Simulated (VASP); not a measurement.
The system is Si5S.

```xyz
6
Lattice="2.6809 0.0000 0.0000 -1.3405 2.3217 0.0000 0.0000 0.0000 14.1510" Properties=species:S:1:pos:R:3 pbc="T T T"
Si    1.3405    0.7739   11.6102
Si    0.0000    1.5478    9.4260
Si    1.3405    0.7739    7.0755
Si    0.0000    1.5478    4.7249
Si    1.3405    0.7739    2.5407
S     0.0000    1.5478    0.0000
```

The cell was generated, and may not be a known phase.

```yaml
Program: VASP 6.6.1
Task: relaxation of cell and atoms
Functional: PBE
Potentials_or_basis: VASP PAW PBE potentials, release 64 (Si, S)
Cutoff: 600 eV
k_mesh: 6 × 6 × 2
Occupations: gaussian, width 0.1 eV
Spin: no spin polarisation
```

At the start: pressure 0.6 GPa; volume 14.68 Å³/atom.

Question: How do energy, volume and symmetry change on relaxing?

Answer: Over 10 steps the energy falls by 2.1 meV/atom and the volume is 14.75 Å³/atom (+0.5 %); space group P-6m2 (No. 187, to 0.1 Å) before and after.

Step by step:
```
step  energy change (eV)  largest force (eV/Å)  pressure (GPa)  volume (Å³)
   1              0.0000                0.1610            0.56        88.08
   2             -0.0070                0.1171           -0.10        88.74
   3             -0.0075                0.0923           -0.40        89.08
   4             -0.0076                0.0988           -0.32        88.99
   5             -0.0091                0.0785           -0.06        88.68
   6             -0.0097                0.0533            0.24        88.32
   7             -0.0108                0.0427            0.12        88.43
   8             -0.0114                0.0546           -0.04        88.59
   9             -0.0118                0.0532            0.00        88.56
  10             -0.0129                0.0394            0.12        88.48
```

Final structure:
```
Si S
1.0
     2.69190    0.00000    0.00000
    -1.34595    2.33126    0.00000
     0.00000    0.00000   14.09914
Si S
5 1
Direct
  0.66667 0.33333 0.81855
  0.33333 0.66667 0.66262
  0.66667 0.33333 0.50000
  0.33333 0.66667 0.33738
  0.66667 0.33333 0.18145
  0.33333 0.66667 0.00000
```

Caveat: the k points lie up to 0.45 Å⁻¹ apart in the final cell; the highest band isn't always empty, so the run may have too few bands.

Run time: the PBE cell relaxation behind this (6 atoms in its input) took 3.1 min on one MPI rank of Intel Xeon Platinum 8488C (Sapphire Rapids). Launch command: `mpirun -np 1 vasp_std > vasp.out`. The host was shared, so the time is rough.

Follow-up:

The output of the VASP run above holds a warning:

```
Your highest band is occupied at some k-points! Unless you are
performing a calculation for an insulator or semiconductor, without
unoccupied bands, you have included TOO FEW BANDS!! Please increase
the parameter NBANDS in file INCAR to ensure that the highest band
is unoccupied at all k-points. It is always recommended to include
a few unoccupied bands to accelerate the convergence of
molecular-dynamics runs (even for insulators or semiconductors),
since the presence of unoccupied bands improves wavefunction
prediction and helps to suppress 'band-crossings'.
```

With 17 bands the highest one wasn't always empty. A run without an empty band can't tell whether further states should be occupied, and if they should, its results are off.

The run was repeated with this line in the INCAR, and nothing else changed:

```
NBANDS = 24
```

The warning no longer appears.

|  | first run | second run |
| --- | --- | --- |
| energy per atom, σ → 0 (eV) | -4.5281 | -4.6203 |
| relaxed volume per atom (Å³) | 14.75 | 15.72 |
| relaxed length of the first cell vector (Å) | 2.692 | 2.579 |
| relaxed length of the third cell vector (Å) | 14.099 | 16.377 |

The two relaxations end in noticeably different cells, so the difference may come largely from reaching another minimum, and not from the setting alone. The second run's values belong to that other cell.

Both runs used VASP 6.6.1, the later one in a build with local bug fixes that don't change this comparison. The second took 11 min on one core of an Intel Xeon 6975P-C, on a shared host.
